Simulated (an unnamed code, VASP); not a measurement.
# BN in two plane-wave programs, part 2 of 2

Wanted: the spread between two codes on one cell, functional and k mesh.

VASP 6.6.1 and the unnamed code.

So far: The structure; VASP: G0W0 gap, PBE.

In doubt: GW ran without a cut-off Coulomb interaction for the vacuum, so the values of those runs are not to be relied on.

## Step 3: unnamed code: G0W0 gap, PBE

Level of this step: the unnamed code beside VASP: G0W0 on Kohn-Sham DFT, plane waves, PBE, G0W0 (unnamed code).

The unnamed code runs on its default PAW (the set named soft_2) files.

The same cell, functional and mesh now go to the unnamed code, which takes its cutoff from its data sets.

input.yaml reads:

```yaml
crystal:
  lattice:
    - [2.3793424431, 0.0, 0.0]
    - [-1.1896712215, 2.060571, 0.0]
    - [0.0, 0.0, 20.0]
  atoms:
    - { symbol: B, position: [0.3333333333, 0.6666666667, 0.4999839471] }
    - { symbol: "N", position: [0.6666666667, 0.3333333333, 0.5000160529] }
hamiltonian:
  xc: pbe
  pseudopotentials: { kind: paw }
kpoints:
  mp_grid: { grid: [9, 9, 1] }
scf:
  occupations: { method: fixed }
gw:
  n_empty_bands: 188
  ecut_chi: 90.0
  qp_bands: [v2, c2]
  qp_kpoints: band_edges
  screening: { model: contour_deformation }
```

Started as:

```
$ dft run input.yaml --threads 4 --pin off --max-ram 9216MiB --backend cpu --events-out ev --progress --plain --runs-dir out
```

Numbers of over 12 decimals in the logs are rounded to 6 here.

Output:

```text
Engine: dft, aarch64-unknown-linux-gnu
Pseudopotentials: kind: paw
Pseudopotential: B, paw, valence charge 3, recommended cutoff 420 eV (normal), B.paw
Pseudopotential: N, paw, valence charge 5, recommended cutoff 420 eV (normal), N.paw
Functional definition: PBE
  parameter kappa = 0.804
  parameter beta = 0.066725
  exchange = pbe_x(kappa = kappa, mu = beta*pi^2/3)
  correlation = pbe_c(beta = beta)
Crystal: 2 atoms, lattice volume = 98.056 Å³
Basis set: ecut = 420 eV, 1831 PW (Γ)
Bands: 8, of which v1, the nominal top of the filled ones, is band 4 counted from 1 (3 counted from 0)
Symmetry: 6 space group operations
Space group: P3m1 (ITA 156), of the structure as read, at distance tolerance 4.6e-5 Å
k-points: 12 of 81 (time reversal used)
Non-local potential: B, projectors of the file, l = 0: 2, l = 1: 2, l = 2: 1
Non-local potential: N, projectors of the file, l = 0: 2, l = 1: 2, l = 2: 1
PAW form: soft (Blöchl's): semilocal exchange-correlation on the pseudo side does not see the compensation charge
PAW one-centre angular grid: B, 110 points (default); XC on 64 Gauss nodes
PAW one-centre angular grid: N, 110 points (default); XC on 64 Gauss nodes
Initial density: superposition of atomic densities (neutral atoms: chi_scale 0, normalization atom), corrected by the library's trained network
Initial wavefunctions: pseudopotential atomic-orbital guess
Functional: x = pbe(κ = 0.804, μ = 0.219515), c = pbe(β = 0.066725)
SCF iter   1: F=—  HF=-542.038082 eV  |F-HF|=—  |Δ(HF+E_count)|=         —  Δρ=1.24e-3  dr2=1.82e-3  ethr=1.77e-3  ⟨swp⟩=5.2  Hψ=640  notcnv=0  defer=20
preconditioner: auto → none  [insulator: Δε(μ)=4.396 eV  Ē_g=16.509 eV  n_scr=10 (ndim 8)  ℏωp=10.6 eV  f_vac=0.788  ε∞_Penn≈1.4]
SCF iter   2: F=—  HF=-542.039833 eV  |F-HF|=—  |Δ(HF+E_count)|=   1.75e-3  Δρ=5.91e-4  dr2=3.97e-4  ethr=2.27e-5  ⟨swp⟩=3.2  Hψ=274  notcnv=0  defer=24
SCF iter   3: F=—  HF=-542.040181 eV  |F-HF|=—  |Δ(HF+E_count)|=   3.49e-4  Δρ=1.32e-4  dr2=1.44e-5  ethr=4.97e-6  ⟨swp⟩=3.8  Hψ=178  notcnv=0  defer=24
SCF iter   4: F=—  HF=-542.040192 eV  |F-HF|=—  |Δ(HF+E_count)|=   1.09e-5  Δρ=4.87e-5  dr2=1.33e-6  ethr=1.81e-7  ⟨swp⟩=2.8  Hψ=182  notcnv=0  defer=24
SCF iter   5: F=—  HF=-542.040192 eV  |F-HF|=—  |Δ(HF+E_count)|=   2.08e-7  Δρ=1.83e-5  dr2=1.15e-7  ethr=1.66e-8  ⟨swp⟩=2.0  Hψ=147  notcnv=0  defer=24
SCF iter   6: F=-542.040192 eV  HF=-542.040192 eV  |F-HF|=8.05e-9  |Δ(HF+E_count)|=   7.33e-8  Δρ=4.64e-6  dr2=1.34e-8  ethr=1.25e-9  ⟨swp⟩=7.5  Hψ=543  notcnv=0
SCF 1 converged in 6 iterations: F = -542.040192 eV  dr2 = 1.34e-8
  greatest PAW one-centre occupation: 0.817 electrons in one spin orbital (limit 2), on the N atom at site 1 (counted from 0), in its partial waves of l = 0
NSCF: frozen V_eff on 12 k-points
G₀W₀ screening: q 1/12
G₀W₀ screening: q 2/12 (q-point 7)
G₀W₀ screening: q 3/12 (q-point 8)
G₀W₀ screening: q 4/12 (q-point 11)
G₀W₀ screening: q 5/12 (q-point 2)
G₀W₀ screening: q 6/12 (q-point 3)
G₀W₀ screening: q 7/12 (q-point 4)
G₀W₀ screening: q 8/12 (q-point 5)
G₀W₀ screening: q 9/12 (q-point 6)
G₀W₀ screening: q 10/12 (q-point 9)
G₀W₀ screening: q 11/12 (q-point 10)
G₀W₀ screening: q 12/12
G₀W₀ self-energy: k 1/7
G₀W₀ self-energy: k 2/7
G₀W₀ self-energy: k 3/7
G₀W₀ self-energy: k 4/7
G₀W₀ self-energy: k 5/7
G₀W₀ self-energy: k 6/7
G₀W₀ self-energy: k 7/7
NSCF: frozen V_eff on 1 k-points
SCF converged after 6 iterations
Free energy (F): -542.040192 eV
Harris-Foulkes:  -542.040192 eV  (|F-HF|=8.05e-9)
Internal energy: -542.040192 eV  (E = F + TS)
E sigma→0 (E₀):  -542.040192 eV
Fermi energy:    -3.692132 eV
--- Per-component energies (eV) ---
  E_band       = -89.729390
  E_kinetic    = 191.458582
  E_local      = -3572.405059  (includes V_loc(G=0)·N_el)
  E_nonlocal   = 59.796969
  E_hartree    = 1686.076800
  E_xc         = -94.066052
  E_vxc        = -116.780511  (∫ρ·V_xc dr)
  E_paw        = -207.821695  (= ΣΔE_a)
  E_vpaw       = -23.950803  (= ΣTr[D̂ρ^β])
  E_aug_tail   = 0.000107  (compensation charges beyond the density's cutoff)
  E_ewald      = 1394.920157
  E_smearing   = -0.000000  (= −TS)
  E_closure    = 0.000000  (closes the sum)
  Σ components = -542.040192   (vs F -542.040192, Δ=0.00e0)
--- Band table (eV; the first three rows and the last of 12) ---
  k-point 0: bands = ["-22.3007", "-9.7893", "-4.8285", "-4.8285", "0.7876", "1.6510", "1.9258", "2.8497"]
  k-point 1: bands = ["-22.0372", "-9.4274", "-5.8575", "-5.3455", "1.2263", "2.0745", "2.3632", "3.2736"]
  k-point 2: bands = ["-21.2704", "-8.3701", "-8.2393", "-6.4347", "2.5043", "3.3139", "3.6716", "4.5097"]
  k-point 11: bands = ["-18.0205", "-12.5262", "-11.0161", "-3.6921", "1.3877", "9.1690", "10.9123", "11.8940"]
--- G₀W₀: contour deformation, 6 samples at zero and on the imaginary axis and 3 off it, 81 q-points, 188 empty bands' worth ---
  eigenvalues of the whole cell's RPA ε∞ on this k-mesh (on a slab, of 1 + 4πα/V) = 1.1049, 1.5743, 1.5743; static W/v taken at q = 0 is 0.807680
  gw.qp_kpoints: band_edges: 7 of 12 stored k-points solved, in 1 pass; an edge of the gap read off the rows below is read off those points alone
    valence top: of the k-points left out ik 7 came nearest to being solved in a further pass, in band 4 (counted from 1, as in the quasiparticle table): it holds the edge there only if its correction is more favourable than any solved in that band by at least 1.936 eV; those differ by 0.371 eV
    conduction bottom: of the k-points left out ik 5 came nearest to being solved in a further pass, in band 5 (counted from 1, as in the quasiparticle table): it holds the edge there only if its correction is more favourable than any solved in that band by at least 1.300 eV; those differ by 1.019 eV
    ik  band        ε_KS         Σx   Σc(E_QP)       V_xc       Z   E_QP_lin       E_QP  E_QP is
     0     3     -4.8285   -24.5113     3.3912   -19.8397  0.8062    -6.1287    -6.1088  root
     0     4     -4.8285   -24.5113     3.3912   -19.8397  0.8062    -6.1287    -6.1088  root
     0     5      0.7876    -1.2624    -1.7123    -3.5549  0.9091     1.3703     1.3678  root
     0     6      1.6510    -0.5155    -0.9344    -1.7161  0.9408     1.9176     1.9172  root
     1     3     -5.8575   -24.4641     3.6083   -19.4697  0.7981    -7.2704    -7.2436  root
     1     4     -5.3455   -24.4017     3.4873   -19.5929  0.8027    -6.6893    -6.6669  root
     1     5      1.2263    -1.2630    -1.7210    -3.5705  0.9081     1.8155     1.8128  root
     1     6      2.0745    -0.5550    -0.9592    -1.7954  0.9393     2.3561     2.3557  root
     3     3     -7.4331   -24.3567     3.9964   -18.8910  0.7870    -8.9370    -8.9024  root
     3     4     -6.7481   -19.3927     2.9756   -14.8807  0.7763    -8.3350    -8.2844  root
     3     5      4.0167    -6.7901    -3.7364   -12.1258  0.8154     5.6629     5.6160  root
     3     6      4.5736    -1.4772    -2.0255    -4.1928  0.8923     5.2686     5.2637  root
     4     3     -7.9951   -24.4093     4.1518   -18.7544  0.7826    -9.5364    -9.4981  root
     4     4     -5.0862   -19.9529     2.5156   -16.0659  0.7938    -6.4848    -6.4575  root
     4     5      1.8295    -6.8690    -3.6788   -12.0612  0.8265     3.3711     3.3428  root
     4     6      7.0934    -4.1230    -3.2319    -8.5087  0.8453     8.2746     8.2473  root
     8     3     -8.7588   -24.4073     4.3427   -18.4921  0.7745   -10.3809   -10.3312  root
     8     4     -4.5633   -20.2994     2.4201   -16.5765  0.7972    -5.8889    -5.8661  root
     8     5      1.4678    -6.6114    -3.6893   -11.7823  0.8286     2.9754     2.9493  root
     8     6      8.4434    -5.9184    -4.0504   -11.4482  0.8271     9.9683     9.9227  root
    10     3    -10.0909   -24.5552     4.7447   -18.1179  0.7568   -11.8546   -11.7835  root
    10     4     -4.3448   -20.2379     2.3172   -16.6525  0.7990    -5.6340    -5.6130  root
    10     5      1.8205    -6.9635    -3.8500   -12.3728  0.8211     3.4110     3.3797  root
    10     6      8.6988    -1.8406    -2.5563    -5.1926  0.8700     9.5081     9.4944  root
    11     3    -11.0161   -24.9968     5.1049   -18.0766  0.7447   -12.9114   -12.8315  root
    11     4     -3.6921   -20.8940     2.2480   -17.4809  0.8022    -4.8730    -4.8572  root
    11     5      1.3877    -6.4580    -3.9142   -11.8903  0.8237     2.9341     2.9058  root
    11     6      9.1690    -2.7874    -3.5364    -7.3404  0.8695    10.2127    10.1856  root
```

The job ended after 59 s (4 threads of Arm Neoverse N1, shared host; peak memory 0.77 GiB; 3.8 min of CPU time).

The column dr2 measures how far the density is from self-consistency, as an energy; F and HF (Harris–Foulkes) agree once it is small.

## Step 4: Comparison

Known differences besides the potentials themselves: the two programs' PAW sets differ in cores and partial waves; the cutoff is 420 eV in the unnamed code and 450 eV in VASP; VASP leaves aspherical gradient terms in its spheres out (LASPH is not set), the unnamed code keeps them; the unnamed code integrates over frequency by contour deformation, VASP on a grid of NOMEGA points. Total energies have different zeros and are not compared.

The two programs side by side:

| quantity | unnamed code | VASP | difference |
| --- | --- | --- | --- |
| G0W0 gap on the mesh (eV) | 6.24 | 6.39 | -0.14 |
| PBE gap under it (eV) | 4.48 | 4.48 | 0.00 |

## Step 5: Outcome

```json
{"difference in G0W0 gap on the mesh (G0W0 gap, PBE)": "-0.14 eV"}
```

The difference in G0W0 gap on the mesh is -0.14 eV (G0W0 gap, PBE), at about the 0.15 eV picked in this series as the mark of a large difference. Such differences can come from data sets, numerical settings and the points named under the comparisons, not from the functional's error against experiment.

[Lines on the potential files, build, host, timing and source positions are cut from VASP's logs without a mark.]

[Logs are printed without paths, hosts, clocks, repeated set-up lines and the standing remarks that a program may print on its own settings, such as how far it seeks lower states.]

[Hosts, paths, dates, database ids (printed as entryN), source tags and the programs' standing remarks are cut or masked in the printed files.]
